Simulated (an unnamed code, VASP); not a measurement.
**GaP in two plane-wave programs**

One calculation is typed for both programs; each brings its own data sets. How far apart do they land? The cell is taken from a series of runs on this material, whose earlier steps may have relaxed, scaled, displaced or heated it; both programs get it as it stands.

Calculated with the unnamed code; plane waves, with VASP 6.6.1 beside it; LDA.

### 1. The starting structure

The cell holds 2 atoms: 1 Ga and 1 P. Cell: a = 3.827 Å, b = 3.942 Å, c = 24.600 Å, α = 90.0°, β = 90.0°, γ = 119.0°. Vacuum lies along c.

### 2. The unnamed code: zone-centre phonons, LDA, pair 1

The unnamed code runs on its PAW soft_1 files.

Second derivatives magnify differences that forces hide, and they need a tight electronic threshold.

The input, input.yaml:

```yaml
crystal:
  lattice:
    - [3.8265854245, 0.0, 0.0]
    - [-1.9132927123, 3.446476995, 0.0]
    - [0.0, 0.0, 24.6]
  atoms:
    - { symbol: Ga, position: [0.335240797, 0.670481594, 0.4117768559] }
    - { symbol: P, position: [0.664759203, 0.329518406, 0.4012312742] }
  periodic: [true, true, false]
kpoints:
  mp_grid: { grid: [9, 9, 1] }
hamiltonian:
  xc: lda
  pseudopotentials: { kind: paw, paw: { folder: soft_1 }, xc_functional: pbe }
scf:
  occupations: { method: fixed }
output:
  eigenvalues: true
phonons:
  method: dfpt
```

On the command line:

```
> dft run input.yaml --threads 4 --pin off --max-ram 16384MiB --backend cpu --events-out ev --progress --plain --runs-dir out
```

Numbers of over 12 decimals in the logs are rounded to 6 here.

Log:

```text
zone centre: on kpoints.mp_grid the ground state, and the responses unless they are solved on pairs of k-points, stand on 25 of the mesh's 81 k-points, reduced under 2 symmetry operations, with k and −k counted as one. Each operation leaves every solved displacement unchanged or reverses it
Engine: dft, aarch64-unknown-linux-gnu
Pseudopotentials: kind: paw
Pseudopotential: Ga, paw, valence charge 13, recommended cutoff 420 eV (normal), soft_1/Ga.paw
Pseudopotential: P, paw, valence charge 5, recommended cutoff 420 eV (normal), soft_1/P.paw
Functional definition: SPW92
  exchange = slater_x
  correlation = pw_c
Crystal: 2 atoms, lattice volume = 324.431 Å³
Basis set: ecut = 420 eV, 6387 PW (Γ), exchange–correlation on 54×54×360 points (8 copies of the dense FFT grid, shifted against one another)
Bands: 13, of which v1, the nominal top of the filled ones, is band 9 counted from 1 (8 counted from 0)
Symmetry: 2 space group operations
k-points: 25 of 81 (time reversal used)
Non-local potential: Ga, projectors of the file, l = 0: 2, l = 1: 2, l = 2: 3, l = 3: 1
Non-local potential: P, projectors of the file, l = 0: 2, l = 1: 2, l = 2: 1
PAW form: soft (Blöchl's): semilocal exchange-correlation on the pseudo side does not see the compensation charge
PAW frozen core: Ga, regenerated for the run's functional, and the local potential with it (the file was generated under x = pbe(κ = 0.804, μ = 0.219515), c = pbe(β = 0.066725))
PAW frozen core: P, regenerated for the run's functional, and the local potential with it (the file was generated under x = pbe(κ = 0.804, μ = 0.219515), c = pbe(β = 0.066725))
PAW one-centre angular grid: Ga, 590 points (default); XC on 64 Gauss nodes
PAW one-centre angular grid: P, 110 points (default); XC on 64 Gauss nodes
Initial density: superposition of atomic densities (neutral atoms: chi_scale 0, normalization atom)
Initial wavefunctions: pseudopotential atomic-orbital guess
Functional: x = slater, c = lda
SCF iter   1: F=—  HF=-4433.053349 eV  |F-HF|=—  |Δ(HF+E_count)|=         —  Δρ=1.72e-2  dr2=1.52e0  ethr=3.10e-3  ⟨swp⟩=7.6  Hψ=2249  notcnv=0  defer=43
preconditioner: auto → none  [insulator: Δε(μ)=1.513 eV  Ē_g=14.511 eV  n_scr=12 (ndim 8)  ℏωp=8.7 eV  f_vac=0.781  ε∞_Penn≈1.4]
SCF iter   2: F=—  HF=-4432.682999 eV  |F-HF|=—  |Δ(HF+E_count)|=   3.70e-1  Δρ=8.72e-3  dr2=4.09e-1  ethr=3.10e-3  ⟨swp⟩=4.5  Hψ=1022  notcnv=0  defer=48
SCF iter   3: F=—  HF=-4432.615147 eV  |F-HF|=—  |Δ(HF+E_count)|=   6.79e-2  Δρ=4.29e-3  dr2=1.23e-1  ethr=2.27e-3  ⟨swp⟩=4.4  Hψ=869  notcnv=0  defer=48
SCF iter   4: F=—  HF=-4432.592808 eV  |F-HF|=—  |Δ(HF+E_count)|=   2.23e-2  Δρ=2.07e-3  dr2=1.18e-2  ethr=6.85e-4  ⟨swp⟩=3.3  Hψ=708  notcnv=0  defer=50
SCF iter   5: F=—  HF=-4432.590296 eV  |F-HF|=—  |Δ(HF+E_count)|=   2.51e-3  Δρ=8.11e-4  dr2=1.02e-3  ethr=6.58e-5  ⟨swp⟩=3.0  Hψ=673  notcnv=0  defer=50
SCF iter   6: F=—  HF=-4432.590303 eV  |F-HF|=—  |Δ(HF+E_count)|=   6.59e-6  Δρ=1.90e-4  dr2=3.79e-5  ethr=5.67e-6  ⟨swp⟩=3.2  Hψ=676  notcnv=0  defer=50
SCF iter   7: F=—  HF=-4432.590315 eV  |F-HF|=—  |Δ(HF+E_count)|=   1.29e-5  Δρ=1.95e-5  dr2=1.88e-6  ethr=2.11e-7  ⟨swp⟩=2.4  Hψ=565  notcnv=0  defer=49
SCF iter   8: F=—  HF=-4432.590320 eV  |F-HF|=—  |Δ(HF+E_count)|=   4.80e-6  Δρ=2.88e-6  dr2=3.79e-8  ethr=1.04e-8  ⟨swp⟩=2.9  Hψ=560  notcnv=0  defer=46
SCF iter   9: F=—  HF=-4432.590320 eV  |F-HF|=—  |Δ(HF+E_count)|=   8.18e-9  Δρ=9.76e-7  dr2=2.16e-9  ethr=2.10e-10  ⟨swp⟩=3.4  Hψ=655  notcnv=0  defer=46
SCF iter  10: F=-4432.590320 eV  HF=-4432.590320 eV  |F-HF|=1.00e-11  |Δ(HF+E_count)|=  1.71e-10  Δρ=1.16e-7  dr2=3.28e-11  ethr=1.00e-12  ⟨swp⟩=19.2  Hψ=3945  notcnv=0
SCF 1 converged in 10 iterations: F = -4432.590320 eV  dr2 = 3.28e-11
  greatest PAW one-centre occupation: 0.995 electrons in one spin orbital (limit 2), on the Ga atom at site 0 (counted from 0), in its partial waves of l = 2
DFPT response loops at Γ: preconditioner auto → none (the input reference at scf.mixing.eps_inf says where Resta's filter doesn't serve); β = 0.50; Broyden in place of MSR1
SCF converged after 10 iterations
Free energy (F): -4432.590320 eV
Harris-Foulkes:  -4432.590320 eV  (|F-HF|=1.00e-11)
Internal energy: -4432.590320 eV  (E = F + TS)
E sigma→0 (E₀):  -4432.590320 eV
Fermi energy:    -5.552482 eV
--- Per-component energies (eV) ---
  E_band       = -283.427426
  E_kinetic    = 178.955790
  E_local      = -13972.377740  (includes V_loc(G=0)·N_el)
  E_nonlocal   = -58.428585
  E_hartree    = 7050.146273
  E_xc         = -133.824091
  E_vxc        = -115.788594  (∫ρ·V_xc dr)
  E_paw        = -2443.554277  (= ΣΔE_a)
  E_vpaw       = -416.080631  (= ΣTr[D̂ρ^β])
  E_aug_tail   = -0.000224  (compensation charges beyond the density's cutoff)
  E_ewald      = 4944.646700
  E_core_change = 1.845833  (= ΣΔE_core)
  E_smearing   = -0.000000  (= −TS)
  E_closure    = -0.000000  (closes the sum)
  Σ components = -4432.590320   (vs F -4432.590320, Δ=0.00e0)
--- Band table (eV; the first three rows and the last of 25) ---
  k-point 0: bands = [... 5 lower, -16.7135, -7.8236, -6.4110, -6.0760, -4.3431, -1.5246 (-1.5247°), -1.0210, -0.8540]
  k-point 1: bands = [... 5 lower, -16.5951, -7.8535, -7.4218, -6.2981, -3.3195, -1.4020 (-1.4020°), -1.0948, -0.3722]
  k-point 2: bands = [... 5 lower, -16.2485, -9.3512, -7.2513, -6.7617, -2.7367, -1.4379 (-1.4379°), -0.4120, 0.0245]
  k-point 24: bands = [... 5 lower, -15.2973, -11.0939, -8.5511, -6.2665, -2.5830, -1.3300, -0.4348, 0.6934]
  ° read free of the cell's end (the report's vacuum.weakly_bound_levels)
--- Phonons (Γ-DFPT): 6 representative perturbations + reference, on 25 of 81 k-points (Σ response iterations 24) ---
  k mesh reduced under 2 symmetry operations, with k and −k counted as one. Each operation leaves every solved displacement unchanged or reverses it
  ASR residual: 1.558e-4 → 0.000e0 eV/Å²; symmetrization residual: 2.163e-6 eV/Å²
  ASR residual per site (eV/Å²): 1.56e-4 8.11e-5
  Γ frequencies (cm⁻¹): 0.00 0.00 0.00 90.89 404.79 414.89
  non-analytic LO–TO correction: not included (Born effective charges unavailable; polar crystals: no LO–TO splitting at Γ)
```

Wall time 18 s (4 threads of Arm Neoverse V2, shared host); peak memory 0.77 GiB.

In the SCF lines HF is the Harris–Foulkes energy and dr2 the Hartree energy of the density residual, in eV; the loop may stop once dr2 is under the threshold and the program's other checks hold. Hψ counts applications of the Hamiltonian.

### 3. VASP: zone-centre phonons, LDA, pair 1

The same cell, functional (in two slightly different forms) and mesh now go to VASP, with its own data sets.

Lines of VASP's logs that name or quote its potential files are left out.

The input, INCAR:

```
SYSTEM = GaP
PREC = Accurate
ENCUT = 500
EDIFF = 1E-08
NELM = 120
ISMEAR = 0
SIGMA = 0.01
LREAL = .FALSE.
ALGO = Normal
GGA = CA
NBANDS = 15
LORBIT = 11
LWAVE = .FALSE.
LCHARG = .FALSE.
ISIF = 2
LDIPOL = .TRUE.
IDIPOL = 3
DIPOL = 0.5 0.5 0.407
LVHAR = .TRUE.
IBRION = 8
LASPH = .TRUE.
GGA_COMPAT = .FALSE.
EFERMI = MIDGAP
NELMDL = -8
KPAR = 2
```

The input, POSCAR:

```
GaP
1.0
    3.8265854245      0.0000000000      0.0000000000
   -1.9132927123      3.4464769950      0.0000000000
    0.0000000000      0.0000000000     24.6000000000
Ga P
1 1
Direct
    0.3352407970      0.6704815940      0.4117768559
    0.6647592030      0.3295184060      0.4012312742
```

The input, KPOINTS:

```
Automatic mesh
0
Gamma
9 9 1
0 0 0
```

The projector-augmented-wave data sets are Ga_d and P (LDA family, release 64).

On the command line:

```
> mpirun -np 2 vasp_std
```

Log:

```text
[banner, memory and clock lines left out]
running    2 mpi-ranks, on    1 nodes
 distrk:  each k-point on    1 cores,    2 groups
 distr:  one band on    1 cores,    1 groups

 POSCAR found type information on POSCAR GaP
 POSCAR found :  2 types and       2 ions
 LDA part: xc-table for (Slater(with rela. corr.)+CA(PZ))
 , standard interpolation
 POSCAR, INCAR and KPOINTS ok, starting setup
 FFT: planning ... GRIDC
 FFT: planning ... GRID_SOFT
 FFT: planning ... GRID
 WAVECAR not read
 entering main loop
       N       E                     dE             d eps       ncg     rms          rms(c)
DAV:   1     0.808251447034E+02    0.80825E+02   -0.69766E+03   886   0.847E+02
DAV:   2    -0.123613208948E+01   -0.82061E+02   -0.78991E+02   969   0.178E+02
DAV:   3    -0.940569375965E+01   -0.81696E+01   -0.81273E+01   968   0.578E+01
DAV:   4    -0.978631312071E+01   -0.38062E+00   -0.38035E+00  1070   0.137E+01
DAV:   5    -0.979341635018E+01   -0.71032E-02   -0.71013E-02  1064   0.161E+00
DAV:   6    -0.979376874478E+01   -0.35239E-03   -0.35239E-03  1077   0.352E-01
DAV:   7    -0.979377292414E+01   -0.41794E-05   -0.41793E-05  1078   0.411E-02
DAV:   8    -0.979377306539E+01   -0.14125E-06   -0.14125E-06  1105   0.824E-03    0.437E+00
DAV:   9    -0.933664287371E+01    0.45713E+00   -0.93377E-01  1068   0.134E+01    0.281E+00
DAV:  10    -0.927933296348E+01    0.57310E-01   -0.29130E-01  1023   0.323E+00    0.917E-01
DAV:  11    -0.927241654629E+01    0.69164E-02   -0.31940E-02  1018   0.215E+00    0.329E-01
DAV:  12    -0.927147783319E+01    0.93871E-03   -0.42850E-03  1109   0.681E-01    0.154E-01
DAV:  13    -0.927153911642E+01   -0.61283E-04   -0.54285E-04  1173   0.233E-01    0.732E-02
DAV:  14    -0.927166114224E+01   -0.12203E-03   -0.65638E-04   954   0.188E-01    0.439E-02
[...]
DAV:  23    -0.927295679355E+01   -0.86794E-05   -0.32168E-07   890   0.172E-03    0.118E-03
DAV:  24    -0.927296023566E+01   -0.34421E-05   -0.95330E-08   788   0.842E-04    0.725E-04
DAV:  25    -0.927296152632E+01   -0.12907E-05   -0.36008E-08   783   0.728E-04    0.137E-04
DAV:  26    -0.927296176355E+01   -0.23723E-06   -0.42044E-09   761   0.336E-04    0.176E-04
DAV:  27    -0.927296186084E+01   -0.97289E-07   -0.15477E-09   662   0.190E-04    0.888E-05
DAV:  28    -0.927296188395E+01   -0.23105E-07   -0.25888E-10   774   0.977E-05    0.237E-05
DAV:  29    -0.927296189679E+01   -0.12848E-07   -0.14805E-10   620   0.657E-05    0.309E-05
DAV:  30    -0.927296189831E+01   -0.15143E-08    0.28964E-11   760   0.380E-05
   1 F= -.92729619E+01 E0= -.92729619E+01  d E =0.000000E+00
 Linear response reoptimize wavefunctions to high precision
DAV:   1    -0.927296190033E+01   -0.20245E-08    0.57239E-11   753   0.287E-05
DAV:   2    -0.927296190030E+01    0.31832E-10    0.82040E-11   704   0.158E-05
 Linear response DOF=           6
 Linear response progress:
  Degree of freedom:   1/  6
       N       E                     dE             d eps       ncg     rms          rms(c)
RMM:   1    -0.168868575907E+00   -0.16887E+00   -0.24344E-02  1507   0.817E+00
RMM:   2    -0.166764486516E+00    0.21041E-02   -0.40505E-02  2362   0.148E+00    0.734E-02
RMM:   3    -0.166438587927E+00    0.32590E-03   -0.28001E-03  2557   0.371E-01    0.597E-02
RMM:   4    -0.166272276722E+00    0.16631E-03   -0.34984E-04  2603   0.142E-01    0.196E-02
RMM:   5    -0.166218855101E+00    0.53422E-04   -0.71830E-05  2634   0.558E-02    0.373E-03
RMM:   6    -0.166207893684E+00    0.10961E-04   -0.15791E-05  2654   0.243E-02    0.113E-03
RMM:   7    -0.166205964548E+00    0.19291E-05   -0.38367E-06  2695   0.110E-02    0.593E-04
RMM:   8    -0.166204297825E+00    0.16667E-05   -0.11080E-06  2675   0.544E-03    0.161E-04
RMM:   9    -0.166203671027E+00    0.62680E-06   -0.30686E-07  2700   0.272E-03    0.593E-05
RMM:  10    -0.166203607641E+00    0.63386E-07   -0.10340E-07  2722   0.137E-03    0.408E-05
RMM:  11    -0.166203580558E+00    0.27083E-07   -0.23092E-08  2683   0.712E-04    0.121E-05
RMM:  12    -0.166203615036E+00   -0.34478E-07   -0.10029E-08  2572   0.374E-04    0.168E-05
RMM:  13    -0.166203606035E+00    0.90004E-08   -0.41008E-09  2638   0.210E-04    0.103E-05
 first order change of Fermi-energy   0.76992E-03
 force on displaced ion       1 direction 1 : -13.567   0.011  -0.001
 Linear response progress:
  Degree of freedom:   2/  6
       N       E                     dE             d eps       ncg     rms          rms(c)
RMM:   1    -0.169278177944E+00   -0.16928E+00   -0.36687E-02   917   0.800E+00
RMM:   2    -0.166825845794E+00    0.24523E-02   -0.37925E-02  1433   0.149E+00    0.742E-02
RMM:   3    -0.166854986027E+00   -0.29140E-04   -0.34397E-03  1549   0.399E-01    0.617E-02
RMM:   4    -0.166710839365E+00    0.14415E-03   -0.41639E-04  1559   0.152E-01    0.247E-02
RMM:   5    -0.166637762224E+00    0.73077E-04   -0.79908E-05  1592   0.609E-02    0.411E-03
RMM:   6    -0.166626078923E+00    0.11683E-04   -0.14711E-05  1579   0.266E-02    0.173E-03
RMM:   7    -0.166619606471E+00    0.64725E-05   -0.38891E-06  1621   0.125E-02    0.516E-04
RMM:   8    -0.166619060875E+00    0.54560E-06   -0.10035E-06  1596   0.594E-03    0.296E-04
RMM:   9    -0.166617658359E+00    0.14025E-05   -0.23497E-07  1590   0.295E-03    0.776E-05
[...]
RMM:  13    -0.168238758650E+00    0.42243E-05   -0.14829E-07  1474   0.850E-04    0.173E-04
RMM:  14    -0.168236918307E+00    0.18403E-05   -0.24516E-08  1510   0.592E-04    0.419E-05
RMM:  15    -0.168236378283E+00    0.54002E-06   -0.99203E-09  1566   0.271E-04    0.208E-05
RMM:  16    -0.168236410875E+00   -0.32592E-07   -0.16084E-09  1472   0.162E-04    0.222E-05
RMM:  17    -0.168236596629E+00   -0.18575E-06   -0.45094E-10  1518   0.687E-05    0.125E-05
RMM:  18    -0.168237017728E+00   -0.42110E-06   -0.37845E-10  1428   0.747E-05    0.779E-06
RMM:  19    -0.168237577548E+00   -0.55982E-06   -0.31975E-10  1510   0.561E-05    0.109E-05
RMM:  20    -0.168237620235E+00   -0.42686E-07   -0.20371E-10  1441   0.356E-05    0.222E-06
RMM:  21    -0.168237653775E+00   -0.33541E-07   -0.22113E-10  1460   0.342E-05    0.199E-06
RMM:  22    -0.168237681088E+00   -0.27313E-07   -0.91661E-11  1506   0.310E-05    0.591E-07
RMM:  23    -0.168237684593E+00   -0.35052E-08   -0.23538E-10  1456   0.294E-05    0.346E-07
 first order change of Fermi-energy   0.59480E+00
 force on displaced ion       1 direction 3 :   0.000  -0.048   4.312
 Linear response progress:
  Degree of freedom:   4/  6
       N       E                     dE             d eps       ncg     rms          rms(c)
RMM:   1    -0.513756696325E-01   -0.51376E-01    0.11259E-02  2892   0.197E+00
RMM:   2    -0.478678000098E-01    0.35079E-02   -0.93991E-03  2306   0.655E-01    0.133E-01
RMM:   3    -0.480643799816E-01   -0.19658E-03   -0.98123E-04  2434   0.235E-01    0.672E-02
RMM:   4    -0.483436171402E-01   -0.27924E-03   -0.16301E-04  2418   0.861E-02    0.114E-02
RMM:   5    -0.483432495708E-01    0.36757E-06   -0.14596E-05  2658   0.273E-02    0.723E-03
RMM:   6    -0.483193601637E-01    0.23889E-04   -0.39709E-06  2557   0.114E-02    0.227E-03
RMM:   7    -0.483412712310E-01   -0.21911E-04   -0.93876E-07  2574   0.574E-03    0.106E-03
RMM:   8    -0.483395993660E-01    0.16719E-05   -0.12381E-07  2645   0.197E-03    0.297E-04
RMM:   9    -0.483394638261E-01    0.13554E-06   -0.38581E-08  2670   0.792E-04    0.745E-05
RMM:  10    -0.483391739395E-01    0.28989E-06   -0.78369E-09  2554   0.368E-04    0.330E-05
RMM:  11    -0.483393931307E-01   -0.21919E-06   -0.34532E-09  2624   0.175E-04    0.146E-05
RMM:  12    -0.483393934069E-01   -0.27624E-09   -0.54105E-10  2587   0.865E-05    0.424E-06
 first order change of Fermi-energy  -0.58335E-03
 force on displaced ion       2 direction 1 : -13.545   0.008  -0.000
 Linear response progress:
  Degree of freedom:   5/  6
       N       E                     dE             d eps       ncg     rms          rms(c)
RMM:   1    -0.515241316543E-01   -0.51524E-01    0.17902E-02  1679   0.200E+00
RMM:   2    -0.484844773877E-01    0.30397E-02   -0.93394E-03  1399   0.655E-01    0.139E-01
RMM:   3    -0.486553518167E-01   -0.17087E-03   -0.97146E-04  1495   0.238E-01    0.688E-02
RMM:   4    -0.489341842550E-01   -0.27883E-03   -0.18334E-04  1477   0.890E-02    0.120E-02
RMM:   5    -0.489322075950E-01    0.19767E-05   -0.15276E-05  1608   0.293E-02    0.683E-03
RMM:   6    -0.489112645878E-01    0.20943E-04   -0.39284E-06  1559   0.116E-02    0.263E-03
RMM:   7    -0.489290741612E-01   -0.17810E-04   -0.93076E-07  1491   0.624E-03    0.498E-04
RMM:   8    -0.489287575834E-01    0.31658E-06   -0.30396E-07  1604   0.267E-03    0.252E-04
RMM:   9    -0.489284311434E-01    0.32644E-06   -0.59056E-08  1619   0.104E-03    0.713E-05
RMM:  10    -0.489284094455E-01    0.21698E-07   -0.11817E-08  1543   0.415E-04    0.228E-05
RMM:  11    -0.489285181375E-01   -0.10869E-06   -0.28382E-09  1623   0.190E-04    0.108E-05
RMM:  12    -0.489284517972E-01    0.66340E-07    0.49412E-10  1531   0.102E-04    0.117E-05
RMM:  13    -0.489285414669E-01   -0.89670E-07   -0.80861E-10  1506   0.823E-05    0.977E-06
RMM:  14    -0.489285109650E-01    0.30502E-07   -0.19273E-10  1520   0.565E-05    0.500E-06
RMM:  15    -0.489285082630E-01    0.27019E-08    0.71915E-10  1537   0.326E-05    0.310E-06
 first order change of Fermi-energy  -0.16534E-01
 force on displaced ion       2 direction 2 :   0.000 -12.899  -0.076
 Linear response progress:
  Degree of freedom:   6/  6
       N       E                     dE             d eps       ncg     rms          rms(c)
RMM:   1    -0.623798662344E-01   -0.62380E-01    0.81953E-04  1611   0.108E+00
RMM:   2    -0.617814904625E-01    0.59838E-03   -0.28942E-03  1444   0.323E-01    0.704E-02
RMM:   3    -0.613913435469E-01    0.39015E-03   -0.83630E-04  1548   0.138E-01    0.401E-02
RMM:   4    -0.614556465919E-01   -0.64303E-04   -0.85143E-05  1584   0.522E-02    0.223E-02
RMM:   5    -0.616314233418E-01   -0.17578E-03   -0.12880E-05  1572   0.199E-02    0.416E-03
RMM:   6    -0.616855052944E-01   -0.54082E-04   -0.14102E-06  1532   0.724E-03    0.276E-03
RMM:   7    -0.617718877521E-01   -0.86382E-04   -0.36995E-06  1552   0.650E-03    0.116E-03
RMM:   8    -0.617929237060E-01   -0.21036E-04   -0.10626E-06  1492   0.344E-03    0.772E-04
RMM:   9    -0.618145392365E-01   -0.21616E-04   -0.11240E-06  1534   0.221E-03    0.428E-04
RMM:  10    -0.618183558887E-01   -0.38167E-05   -0.70023E-07  1501   0.164E-03    0.228E-04
RMM:  11    -0.618156549925E-01    0.27009E-05   -0.27801E-07  1440   0.103E-03    0.135E-04
RMM:  12    -0.618122330213E-01    0.34220E-05   -0.10340E-07  1509   0.565E-04    0.790E-05
RMM:  13    -0.618096315253E-01    0.26015E-05   -0.37675E-08  1469   0.424E-04    0.410E-05
RMM:  14    -0.618085296633E-01    0.11019E-05   -0.13619E-08  1569   0.212E-04    0.171E-05
RMM:  15    -0.618081576371E-01    0.37203E-06   -0.23953E-09  1440   0.112E-04    0.807E-06
RMM:  16    -0.618079978724E-01    0.15976E-06   -0.12528E-09  1565   0.623E-05    0.481E-06
RMM:  17    -0.618081946887E-01   -0.19682E-06   -0.72080E-10  1439   0.512E-05    0.290E-06
RMM:  18    -0.618083901388E-01   -0.19545E-06   -0.61852E-10  1480   0.338E-05    0.289E-06
RMM:  19    -0.618086136049E-01   -0.22347E-06   -0.64090E-10  1458   0.286E-05    0.144E-06
RMM:  20    -0.618087149175E-01   -0.10131E-06   -0.57672E-10  1468   0.247E-05    0.607E-07
RMM:  21    -0.618087705708E-01   -0.55653E-07   -0.57486E-10  1438   0.234E-05    0.443E-07
RMM:  22    -0.618087819557E-01   -0.11385E-07   -0.48647E-10  1518   0.215E-05    0.129E-07
RMM:  23    -0.618087858415E-01   -0.38859E-08   -0.56176E-10  1320   0.207E-05    0.655E-08
 first order change of Fermi-energy  -0.36770E+00
 force on displaced ion       2 direction 3 :   0.000  -0.075  -2.559
 Linear response finished
```

### Rerun: the dipole correction in a response run

The input of VASP's phonon run in step 3 combines linear response (IBRION = 8) with the dipole correction (LDIPOL). VASP doesn't warn of that, but in this version the combination can spoil the modes that move atoms along the normal. The modes show it: a free slab can be moved in any direction at no cost, so three of them must be zero, yet only two lie within 10 cm⁻¹ of zero.

The rerun leaves the dipole correction out. Changes to INCAR:

```diff
-LDIPOL = .TRUE.
-IDIPOL = 3
-DIPOL = 0.5 0.5 0.407
-LVHAR = .TRUE.
-KPAR = 2
+KPAR = 4
```

KPAR shares the k points among the ranks. The runs side by side:

| run | LDIPOL |
| --- | --- |
| first run | on |
| rerun | off |
| finite displacements | on |

The modes in cm⁻¹, with imaginary ones negative and each column sorted, so that a row need not be the same vibration throughout:

| no. | first run | rerun | finite displacements | unnamed code, unchanged |
| --- | --- | --- | --- | --- |
| 1 | -132.2 | -0.7 | -0.5 | 0.0 |
| 2 | -0.2 | -0.2 | -0.1 | 0.0 |
| 3 | -0.1 | -0.1 | -0.1 | 0.0 |
| 4 | 152.1 | 90.0 | 90.9 | 90.9 |
| 5 | 404.5 | 404.5 | 404.5 | 404.8 |
| 6 | 414.5 | 414.5 | 414.6 | 414.9 |

Finite displacements (IBRION = 6) are an independent check, and do work with the dipole correction. Row by row, the rerun and that check differ by at most 0.9 cm⁻¹. The first run was on 2 MPI ranks of Intel Xeon 6975P-C (Granite Rapids), shared host. The new runs used another build of VASP 6.6.1, on 4 MPI ranks of AMD EPYC (Zen 4) in a virtual machine, shared host.

Row by row, the first run and the rerun differ most at no. 1 (-132.2 against -0.7 cm⁻¹) and no. 4 (152.1 against 90.0 cm⁻¹). Row by row, the rerun and the unnamed code differ by at most 0.9 cm⁻¹. These values supersede the first ones. Other numbers and conclusions above still rest on the first settings, and may be off too.

(Continued in part 2 of 2.)

[Lines on the potential files, build, host, timing and source positions are cut from VASP's logs without a mark.]

[Logs are printed without paths, hosts, clocks, repeated set-up lines and the standing remarks that a program may print on its own settings, such as how far it seeks lower states.]

[Hosts, paths, dates, database ids (printed as entryN), source tags and the programs' standing remarks are cut or masked in the printed files.]

[VASP runs that did not converge can be left out without a line of their own.]
